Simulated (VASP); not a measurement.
# Calculated records

## 1 units of PbZrO3 (001), ZrO2 faces on Al(100) in VASP

The cell holds 16 atoms: 8 Al, 2 Zr, 5 O and 1 Pb. Cell: a = 4.160 Å, b = 4.160 Å, c = 31.214 Å, α = 90.0°, β = 90.0°, γ = 90.0°. Vacuum lies along c.

```
method                                           : PBEsol with D3(BJ); plane waves and PAW (Al, Zr_sv, O, Pb) (and 1 further level or step)
program                                          : VASP 6.6.1
settings of one run                              : PAW datasets (Al, Zr_sv, O, Pb), PAW release PBE 64, 8×8×1 k-mesh, ENCUT 400 eV, ISMEAR -1, SIGMA 0.1 eV
notes                                            : Values taken over the cell’s volume include its vacuum. Spin-orbit coupling is left out, which matters for the heavy elements here. The cell in the plane was kept as given and was not relaxed here.
work function of the slab                        : 3.41 eV
polarisability per area of the slab or monolayer : 1.17 Å
```

The work function is 3.41 eV at the upper face and 4.43 eV at the lower. The atom that ends on top (O) moved inwards by 0.30 Å, counted from the mean of all atoms.

Measured cost of this study's runs, whether or not they are used above (VASP, PBEsol+D3(BJ), Zr2Al8PbO5, 16 atoms, k-mesh 8×8×1, cutoff 400 eV), all on 4 MPI ranks of Intel Xeon Platinum 8488C (Sapphire Rapids), shared host:

| run | runs | wall time |
| --- | --- | --- |
| relaxation of atoms | 1 | 5.3 min |
| SCF and DOS | 1 | 4.2 min |
| SCF | 3 | 3.1 to 4.2 min each |

Unfinished runs aren't counted, among them the first leg of a relaxation that had to be continued: 29 min for Zr2Al8PbO5.

[Lines on the potential files, build, host, timing and source positions are cut from VASP's logs without a mark.]

[Logs are printed without paths, hosts, clocks, repeated set-up lines and the standing remarks that a program may print on its own settings, such as how far it seeks lower states.]

[Hosts, paths, dates, database ids (printed as entryN), source tags and the programs' standing remarks are cut or masked in the printed files.]

[In band tables of VASP the shares of atoms and orbitals are scaled to a sum of 1 inside the atoms' spheres.]

[Runs that stopped without an error message from VASP are left out.]
